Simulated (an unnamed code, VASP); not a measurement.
## Cross-check of Ge between VASP and the unnamed code

Aim: how closely do two programs agree when they are given the same cell, functional and k mesh? Of the first pair: The structure shown is the end of the unnamed-code relaxation below.

Method: plane waves, with VASP 6.6.1 beside it; PBE, in the unnamed code.

### Step 1. Starting point

The cell holds 2 atoms: 2 Ge. Its edges and angles: a = 4.043 Å, b = 4.043 Å, c = 25.160 Å, α = 90.0°, β = 90.0°, γ = 120.0°. Vacuum lies along c.

### Step 2. The unnamed code: relaxation, PBE

The unnamed code runs on its default PAW (the set named soft_2) files.

This run makes the geometry at which the two programs are then compared.

Input file input.yaml:

```yaml
crystal:
  lattice:
    - [4.04325067, 0.0, 0.0]
    - [-2.021625335, 3.5015577941, 0.0]
    - [0.0, 0.0, 25.16]
  atoms:
    - { symbol: Ge, position: [0.3333333333, 0.6666666667, 0.4109326617] }
    - { symbol: Ge, position: [0.6666666667, 0.3333333333, 0.3839798979] }
  periodic: [true, true, false]
kpoints:
  mp_grid: { grid: [12, 12, 1] }
hamiltonian:
  xc: pbe
scf:
  occupations: { method: methfessel_paxton, width: 0.15 }
output:
  forces: true
  stress: true
  eigenvalues: true
  write_density: true
  write_potential: true
  elf: true
  volumetric_format: npy
relax:
  adjacent_minimum: "off"
  f_tol: 0.001
  max_steps: 60
  cell: { stress_2d_tol: 0.002 }
```

Started as:

```
$ dft run input.yaml --threads 8 --pin off --max-ram 14336MiB --backend cpu --events-out ev --progress --plain --runs-dir out
```

Numbers of over 12 decimals in the logs are rounded to 6 here.

What it wrote:

```text
Engine: dft, aarch64-unknown-linux-gnu
Pseudopotentials: kind: paw
Pseudopotential: Ge, paw, valence charge 14, recommended cutoff 420 eV (normal), Ge.paw
Functional definition: PBE
  parameter kappa = 0.804
  parameter beta = 0.066725
  exchange = pbe_x(kappa = kappa, mu = beta*pi^2/3)
  correlation = pbe_c(beta = beta)
Crystal: 2 atoms, lattice volume = 356.207 Å³
Basis set: ecut = 420 eV, 6985 PW (Γ), exchange–correlation on 60×60×360 points (8 copies of the dense FFT grid, shifted against one another)
Bands: 18, of which v1, the nominal top of the filled ones, is band 14 counted from 1 (13 counted from 0)
Symmetry: 12 space group operations
Space group: P-3m1 (ITA 164), of the structure as read, at distance tolerance 7.1e-5 Å
k-points: 19 of 144
Non-local potential: Ge, projectors of the file, l = 0: 2, l = 1: 2, l = 2: 3, l = 3: 1
PAW form: soft (Blöchl's): semilocal exchange-correlation on the pseudo side does not see the compensation charge
PAW one-centre angular grid: Ge, 590 points (default); XC on 64 Gauss nodes
Initial density: superposition of atomic densities (neutral atoms: chi_scale 0, normalization atom), corrected by the library's trained network
Initial wavefunctions: pseudopotential atomic-orbital guess
Functional: x = pbe(κ = 0.804, μ = 0.219515), c = pbe(β = 0.066725)
SCF iter   1: F=—  HF=-8589.012154 eV  |F-HF|=—  |Δ(HF+E_count)|=         —  Δρ=8.05e-4  dr2=3.36e-3  ethr=1.77e-3  ⟨swp⟩=7.4  Hψ=1957  notcnv=0
preconditioner: auto → LDOS  [metal: Δε(μ)=0.000 eV  Ē_g=8.443 eV  σ=0.150 eV  W_gap=0.00  n_scr=14 (ndim 8)  ℏωp=5.6 eV  f_vac=0.807  D(μ)=0.31/eV (n_scr^D=2)  β→1.0]
SCF iter   2: F=—  HF=-8589.010894 eV  |F-HF|=—  |Δ(HF+E_count)|=   1.26e-3  S|Δr|=    0.00e0  Δρ=3.99e-4  dr2=3.94e-4  ethr=1.20e-5  ⟨swp⟩=3.0  Hψ=869  notcnv=0
SCF iter   3: F=—  HF=-8589.010777 eV  |F-HF|=—  |Δ(HF+E_count)|=   1.17e-4  S|Δr|=    0.00e0  Δρ=1.16e-4  dr2=4.80e-5  ethr=1.41e-6  ⟨swp⟩=2.7  Hψ=638  notcnv=0
SCF iter   4: F=—  HF=-8589.010766 eV  |F-HF|=—  |Δ(HF+E_count)|=   1.15e-5  S|Δr|=    0.00e0  Δρ=2.66e-5  dr2=2.46e-6  ethr=1.72e-7  ⟨swp⟩=2.9  Hψ=679  notcnv=0
SCF iter   5: F=—  HF=-8589.010766 eV  |F-HF|=—  |Δ(HF+E_count)|=   4.51e-7  S|Δr|=    0.00e0  Δρ=5.94e-6  dr2=1.00e-7  ethr=8.77e-9  ⟨swp⟩=3.5  Hψ=827  notcnv=0
SCF iter   6: F=-8589.010766 eV  HF=-8589.010766 eV  |F-HF|=1.78e-8  |Δ(HF+E_count)|=   1.56e-7  S|Δr|=    0.00e0  Δρ=1.82e-6  dr2=9.06e-9  ethr=3.57e-10  ⟨swp⟩=16.8  Hψ=3071  notcnv=0
SCF 1 converged in 6 iterations: F = -8589.010766 eV  dr2 = 9.06e-9
  greatest PAW one-centre occupation: 0.998 electrons in one spin orbital (limit 2), on the Ge atom at site 1 (counted from 0), in its partial waves of l = 2
relax step   1: F+E_penalty+E_count = -8589.01076628 eV  Δ(F+E_penalty+E_count) = +0.000e0 eV  max|allowed force component| = 5.800e-4 eV/Å  Δτ_max = 0.0000 Å  P = +0.000 N/m  Ω = 356.207 Å³  fix = [c, alpha, beta]  reactions: c +0.000 N/m  (6 SCF iters, dr2 threshold 1.00e-7 eV, accepted)
Initial density: handed on by an earlier stage of this run
Initial wavefunctions: pseudopotential atomic-orbital guess (no wavefunctions were taken with the density)
iter 1 solved again at ethr=1.96e-7 eV; its pass at ethr=3.10e-3 eV (dr2=5.48e-5 eV) is discarded
SCF iter   1: F=—  HF=-8589.010737 eV  |F-HF|=—  |Δ(HF+E_count)|=         —  Δρ=1.50e-6  dr2=7.28e-9  ethr=1.96e-7  ⟨swp⟩=5.0  Hψ=3177  notcnv=0
eigensolver tolerance schedule: the retry pair's looser diagonalisation over-reported the residual by 7528.80 of it (diagonalisation noise at 0.91 of the residual, at the tolerance the schedule requests for it); recorded, not acted on — ethr = c·dr2/N_el stays at c = 1.0e-1
preconditioner: auto → LDOS  [insulator: Δε(μ)=0.466 eV  Ē_g=8.448 eV  σ=0.150 eV  W_gap=0.50  n_scr=14 (ndim 8)  ℏωp=5.6 eV  f_vac=0.804  D(μ)=0.31/eV (n_scr^D=2)  ε∞_Penn≈1.4  β→1.0]
SCF iter   2: F=—  HF=-8589.010766 eV  |F-HF|=—  |Δ(HF+E_count)|=   2.88e-5  S|Δr|=    0.00e0  Δρ=7.30e-7  dr2=1.97e-9  ethr=2.60e-11  ⟨swp⟩=4.8  Hψ=1044  notcnv=0
SCF iter   3: F=—  HF=-8589.010766 eV  |F-HF|=—  |Δ(HF+E_count)|=  3.09e-11  S|Δr|=    0.00e0  Δρ=2.15e-7  dr2=2.13e-10  ethr=7.04e-12  ⟨swp⟩=3.4  Hψ=678  notcnv=0
SCF iter   4: F=—  HF=-8589.010766 eV  |F-HF|=—  |Δ(HF+E_count)|=   1.48e-9  S|Δr|=    0.00e0  Δρ=4.55e-8  dr2=6.11e-12  ethr=7.61e-13 (applied; sched 1.00e-12)  ⟨swp⟩=2.5  Hψ=632  notcnv=0
SCF iter   5: F=—  HF=-8589.010766 eV  |F-HF|=—  |Δ(HF+E_count)|=  2.18e-11  S|Δr|=    0.00e0  Δρ=2.00e-8  dr2=9.73e-13  ethr=2.18e-14 (applied; sched 1.00e-12)  ⟨swp⟩=3.0  Hψ=713  notcnv=0
SCF iter   6: F=—  HF=-8589.010766 eV  |F-HF|=—  |Δ(HF+E_count)|=  5.46e-12  S|Δr|=    0.00e0  Δρ=8.41e-9  dr2=2.30e-13  ethr=3.47e-15 (applied; sched 1.00e-12)  ⟨swp⟩=2.0  Hψ=623  notcnv=0
SCF iter   7: F=-8589.010766 eV  HF=-8589.010766 eV  |F-HF|=1.27e-11  |Δ(HF+E_count)|=  5.46e-12  S|Δr|=    0.00e0  Δρ=5.21e-9  dr2=8.10e-14  ethr=1.00e-12  ⟨swp⟩=7.8  Hψ=1607  notcnv=0
SCF 2 converged in 7 iterations: F = -8589.010766 eV  dr2 = 8.10e-14
relax step   2: F+E_penalty+E_count = -8589.01076628 eV  Δ(F+E_penalty+E_count) = -5.890e-9 eV  max|allowed force component| = 5.828e-4 eV/Å  Δτ_max = 0.0000 Å  P = +0.000 N/m  Ω = 356.207 Å³  fix = [c, alpha, beta]  reactions: c +0.000 N/m  stress off target by 2.69e-4 N/m on what of the cell is left free  SCF on the basis re-selected at this cell (its energy is not comparable with the rows above)  (7 SCF iters)
basis re-selected at this cell: Δ(F+E_penalty+E_count) = -5.890e-9 eV, ΔP = +0.000 N/m vs the last step (what re-selecting the basis moved, of the pressure what is left beyond the Pulay correction that the steps carried, after the strain that the cell walked since its last selection, with what the two solves' SCF thresholds leave and, on support functions, any second-order correction that the steps lacked; it is no m [...]
SCF converged after 7 iterations
Stability not checked: this state was not tested for a lower state beside it, because cold or Methfessel-Paxton smearing, or corrected tetrahedra, fill the levels in a way that the test cannot read (fill_not_monotonic; see scf.lower_state_search)
Free energy (F): -8589.010766 eV
Harris-Foulkes:  -8589.010766 eV  (|F-HF|=1.27e-11)
Internal energy: -8589.009594 eV  (E = F + TS)
E sigma→0 (E₀):  -8589.010473 eV
Entropy (-TS):   -0.001173 eV (-0.586 meV/atom)
Fermi energy:    -4.467712 eV
Step filling:    the computed levels leave a gap of 0.0000 eV = 0.0 smearing widths at the electron count; against every level under it full and every level over it empty, smearing changes F+E_penalty+E_count by -1.175 meV and its σ→0 estimate by -0.882 meV
--- Per-component energies (eV) ---
  E_band       = -651.918206
  E_kinetic    = 219.984025
  E_local      = -32998.589379  (includes V_loc(G=0)·N_el)
  E_nonlocal   = 834.226799
  E_hartree    = 16019.820569
  E_xc         = -149.449028
  E_vxc        = -126.707816  (∫ρ·V_xc dr)
  E_paw        = -4036.755400  (= ΣΔE_a)
  E_vpaw       = -620.473617  (= ΣTr[D̂ρ^β])
  E_aug_tail   = 0.000621  (compensation charges beyond the density's cutoff)
  E_ewald      = 11521.752200
  E_smearing   = -0.001173  (= −TS)
  E_closure    = 0.000000  (closes the sum)
  Σ components = -8589.010766   (vs F -8589.010766, Δ=0.00e0)
--- Forces (eV/Å), atoms counted from 1 ---
  atom   1  Ge     0.00000000     0.00000000     0.00058275
  atom   2  Ge    -0.00000000     0.00000000    -0.00058275
  max |Σ_I F_I| component: 4.63e-18 eV/Å
--- 2D stress c σ (N/m, compression-positive) ---
        0.000269      -0.000000       0.000000
       -0.000000       0.000269       0.000000
        0.000000       0.000000       0.000000
  P = ½ c Tr σ = 0.0003 N/m
--- Band table (eV; the first three rows and the last of 19) ---
  k-point 0: bands = [... 10 lower, -15.7298, -7.9863, -4.9508, -4.9508, -4.0014, -2.1445, -0.6149, -0.6149]
  k-point 1: bands = [... 10 lower, -15.6542, -8.0474, -5.8121, -5.1079, -3.1310, -2.1096, -0.7115, -0.3269]
  k-point 2: bands = [... 10 lower, -15.4290, -8.4615, -6.5464, -5.4696, -2.5192, -2.0505, -0.4565, 0.1009]
  k-point 18: bands = [... 10 lower, -12.7035, -12.7035, -8.1896, -4.4677, -4.4677, -0.0522, 1.7406, 1.7406]
--- Relaxed structure (1 steps of the walk, 1 accepted, 1 SCFs on fresh bases) ---
  F+E_penalty+E_count = -8589.01076628 eV   max|allowed force component| = 5.828e-4 eV/Å   (the final SCF, on the basis selected at the relaxed cell)
  cell:  # Å, volume = 356.2071 Å³
    - [4.043251, 0.0, 0.0]
    - [-2.021625, 3.501558, 0.0]
    - [0.0, 0.0, 25.16]
  atoms:
    - { symbol: Ge, position: [0.333333, 0.666667, 0.410933] }
    - { symbol: Ge, position: [0.666667, 0.333333, 0.3839798979] }
```

Run time: 2.5 s. Hardware: 8 threads of Arm Neoverse V2, shared host; peak memory 0.83 GiB.

Reading the cycles: dr2 is the Hartree energy of the density residual (eV), the measure of convergence; HF is the Harris–Foulkes estimate of the energy, which meets the free energy F at convergence.

### Step 3. VASP: single point, PBE

The same cell, functional, mesh and smearing now go to VASP, with its own data sets.

Lines of VASP's logs that name or quote its potential files are left out.

Input file INCAR:

```
SYSTEM = Ge
PREC = Accurate
ENCUT = 410
EDIFF = 1E-06
NELM = 120
ISMEAR = 1
SIGMA = 0.15
LREAL = .FALSE.
ALGO = Normal
GGA = PE
NBANDS = 20
LORBIT = 11
LWAVE = .FALSE.
LCHARG = .FALSE.
ISIF = 2
LDIPOL = .TRUE.
IDIPOL = 3
DIPOL = 0.5 0.5 0.397
LVHAR = .TRUE.
LASPH = .TRUE.
GGA_COMPAT = .FALSE.
NELMDL = -8
KPAR = 2
```

Input file POSCAR:

```
Ge
1.0
    4.0432506700      0.0000000000      0.0000000000
   -2.0216253350      3.5015577941      0.0000000000
    0.0000000000      0.0000000000     25.1600000000
Ge
2
Direct
    0.3333333333      0.6666666667      0.4109326617
    0.6666666667      0.3333333333      0.3839798979
```

Input file KPOINTS:

```
Automatic mesh
0
Gamma
12 12 1
0 0 0
```

PAW data sets: Ge_d (PBE family, release 64).

Started as:

```
$ mpirun -np 2 vasp_std
```

What it wrote:

```text
[banner, memory and clock lines left out]
running    2 mpi-ranks, on    1 nodes
 distrk:  each k-point on    1 cores,    2 groups
 distr:  one band on    1 cores,    1 groups

 POSCAR found type information on POSCAR Ge
 POSCAR found :  1 types and       2 ions
 LDA part: xc-table for (Slater+PW92), standard interpolation
 POSCAR, INCAR and KPOINTS ok, starting setup
 FFT: planning ... GRIDC
 FFT: planning ... GRID_SOFT
 FFT: planning ... GRID
 WAVECAR not read
 entering main loop
       N       E                     dE             d eps       ncg     rms          rms(c)
DAV:   1     0.146470387018E+03    0.14647E+03   -0.13206E+04   912   0.128E+03
DAV:   2     0.725156154661E+01   -0.13922E+03   -0.13658E+03  1024   0.255E+02
DAV:   3    -0.752918491570E+01   -0.14781E+02   -0.14739E+02   968   0.107E+02
DAV:   4    -0.820359817585E+01   -0.67441E+00   -0.67388E+00   996   0.262E+01
DAV:   5    -0.823538514014E+01   -0.31787E-01   -0.31786E-01  1048   0.525E+00
DAV:   6    -0.823614623934E+01   -0.76110E-03   -0.76110E-03  1064   0.726E-01
DAV:   7    -0.823617159539E+01   -0.25356E-04   -0.25356E-04  1096   0.126E-01
DAV:   8    -0.823617242415E+01   -0.82876E-06   -0.82867E-06   992   0.221E-02    0.284E+00
DAV:   9    -0.814180357259E+01    0.94369E-01   -0.44281E-02  1100   0.286E+00    0.168E+00
DAV:  10    -0.807853001663E+01    0.63274E-01   -0.14012E-01  1012   0.413E+00    0.170E-01
DAV:  11    -0.807812370654E+01    0.40631E-03   -0.19024E-02   892   0.176E+00    0.878E-02
DAV:  12    -0.807720578998E+01    0.91792E-03   -0.15024E-03  1092   0.390E-01    0.501E-02
DAV:  13    -0.807681221420E+01    0.39358E-03   -0.37168E-04   888   0.112E-01    0.215E-02
DAV:  14    -0.807661306440E+01    0.19915E-03   -0.13714E-04   932   0.668E-02    0.162E-02
DAV:  15    -0.807693423449E+01   -0.32117E-03   -0.18562E-04   848   0.498E-02    0.631E-03
DAV:  16    -0.807714730647E+01   -0.21307E-03   -0.35724E-05   916   0.402E-02    0.474E-03
DAV:  17    -0.807743188952E+01   -0.28458E-03   -0.20509E-05   708   0.135E-02    0.420E-03
DAV:  18    -0.807749877924E+01   -0.66890E-04   -0.24803E-06   800   0.127E-02    0.209E-03
DAV:  19    -0.807759632194E+01   -0.97543E-04   -0.82456E-06   712   0.165E-02    0.234E-03
DAV:  20    -0.807759994342E+01   -0.36215E-05   -0.45811E-07   808   0.114E-02    0.923E-04
DAV:  21    -0.807761307784E+01   -0.13134E-04   -0.59122E-07   696   0.417E-03    0.377E-04
DAV:  22    -0.807761670869E+01   -0.36309E-05   -0.10736E-07   772   0.198E-03    0.267E-04
DAV:  23    -0.807761843895E+01   -0.17303E-05   -0.44346E-08   684   0.102E-03    0.180E-04
DAV:  24    -0.807761861625E+01   -0.17730E-06   -0.71690E-09   664   0.127E-03
   1 F= -.80776186E+01 E0= -.80772277E+01  d E =-.117266E-02
```

OUTCAR, selected parts (step 3):

```text
ion  position               nearest neighbor table
   1  0.333  0.667  0.411-   2 2.43   2 2.43   2 2.43
   2  0.667  0.333  0.384-   1 2.43   1 2.43   1 2.43

  LATTYP: Found a hexagonal cell.
 ALAT       =     4.0432506700
 C/A-ratio  =     6.2227158426

 Subroutine GETGRP returns: Found 12 space group operations
 (whereof  6 operations were pure point group operations)

The static configuration has the point symmetry C_3v.
 The point group associated with its full space group is D_3d.

 Found     19 irreducible k-points:

   k-points           NKPTS =     19   k-points in BZ     NKDIM =     19   number of bands    NBANDS=     20

   dimension x,y,z NGX =    28 NGY =   28 NGZ =  168
   dimension x,y,z NGXF=    56 NGYF=   56 NGZF=  336

   ENCUT  =  410.0 eV  30.13 Ry    5.49 a.u.   6.68  6.68 41.54*2*pi/ulx,y,z

   NELECT =      28.0000    total number of electrons

 k-points in reciprocal lattice and weights: Automatic mesh
   0.00000000  0.00000000  0.00000000       0.007
   0.08333333 -0.00000000  0.00000000       0.042
   0.16666667 -0.00000000  0.00000000       0.042
   0.25000000  0.00000000  0.00000000       0.042
   0.33333333  0.00000000  0.00000000       0.042
   0.41666667  0.00000000  0.00000000       0.042
   0.50000000  0.00000000  0.00000000       0.021
   0.08333333  0.08333333  0.00000000       0.042
   0.16666667  0.08333333  0.00000000       0.083
[...]
0.33333333  0.25000000  0.00000000       0.083
   0.33333333  0.33333333  0.00000000       0.014

 dipolmoment           0.000000      0.000000      0.000002 electrons x Angstroem

 average (electrostatic) potential at core
       1 -82.3597       2 -82.3597

 E-fermi :  -3.3011

 k-point     1 :       0.0000    0.0000    0.0000
  band No.  band energies     occupation
    ...
     10     -27.5557      2.00000
     11     -14.5678      2.00000
     12      -6.8161      2.00000
     13      -3.7891      2.00004
     14      -3.7891      2.00004
     15      -2.8435     -0.00014
     16      -0.9780     -0.00000
     17       0.5550      0.00000
     18       0.5550      0.00000
     19       0.9395      0.00000
    ...

 k-point     2 :       0.0833   -0.0000    0.0000
  band No.  band energies     occupation
    ...
     10     -27.5474      2.00000
     11     -14.4922      2.00000
     12      -6.8775      2.00000
     13      -4.6519      2.00000
     14      -3.9461      2.00000
     15      -1.9709     -0.00000
     16      -0.9432     -0.00000
     17       0.4581      0.00000
     18       0.8432      0.00000
     19       1.0233      0.00000
    ...

 k-point     3 :       0.1667   -0.0000    0.0000
  band No.  band energies     occupation
    ...
     10     -27.5328      2.00000
     11     -14.2671      2.00000
     12      -7.2942      2.00000
     13      -5.3843      2.00000
     14      -4.3076      2.00000
     15      -1.3561     -0.00000
     16      -0.8846     -0.00000
     17       0.7114      0.00000
     18       1.2699      0.00000
     19       1.4723      0.00000
    ...

  Total       -0.1193094     -0.1193094     -0.1129826     -0.0000000      0.0000000      0.0000000
  in kB       -0.5366394     -0.5366394     -0.5081824     -0.0000000      0.0000000      0.0000000
  external PRESSURE =      -0.5271538 kB  Pullay stress =       0.0000000 kB

  energy-cutoff  :      410.00
  volume of cell :      356.21
      direct lattice vectors                 reciprocal lattice vectors
     4.043250670  0.000000000  0.000000000     0.247325749  0.142793588  0.000000000
    -2.021625335  3.501557794  0.000000000     0.000000000  0.285587175  0.000000000
     0.000000000  0.000000000 25.160000000     0.000000000  0.000000000  0.039745628

 POSITION                                       TOTAL-FORCE (eV/Angst)
 -----------------------------------------------------------------------------------
     -0.00000      2.33437     10.33907         0.000000     -0.000000      0.001307
      2.02163      1.16719      9.66093        -0.000000      0.000000     -0.001307
 -----------------------------------------------------------------------------------
    total drift:                               -0.000000      0.000000      0.000144

  FREE ENERGIE OF THE ION-ELECTRON SYSTEM (eV)
  ---------------------------------------------------
  free  energy   TOTEN  =        -8.0776186162 eV

  energy  without entropy=       -8.0764459581  energy(sigma->0) =       -8.07722773

 vacuum level on the upper side and lower side of the slab         1.167         1.167

 total charge
# of ion       s       p       d       tot
------------------------------------------
    1        1.182   1.135  10.004  12.321
    2        1.182   1.135  10.004  12.321
--------------------------------------------------
tot          2.364   2.271  20.008  24.643

[... 3 further parts left out ...]
```

The run ends at a pressure of -0.05 GPa, with forces up to 0.0013 eV/Å.

### Step 4. Side by side

Known differences besides the potentials themselves: the unnamed code cuts the interaction across the vacuum, VASP repeats the sheet with a dipole correction (LDIPOL); the cutoff is 420 eV in the unnamed code and 410 eV in VASP. Total energies have different zeros and are not compared.

Where the cell holds vacuum, a pressure given here is an average over it and none of the material.

(Part 1 of 2 ends here.)

[Lines on the potential files, build, host, timing and source positions are cut from VASP's logs without a mark.]

[Logs are printed without paths, hosts, clocks, repeated set-up lines and the standing remarks that a program may print on its own settings, such as how far it seeks lower states.]

[Hosts, paths, dates, database ids (printed as entryN), source tags and the programs' standing remarks are cut or masked in the printed files.]

[VASP runs that did not converge can be left out without a line of their own.]
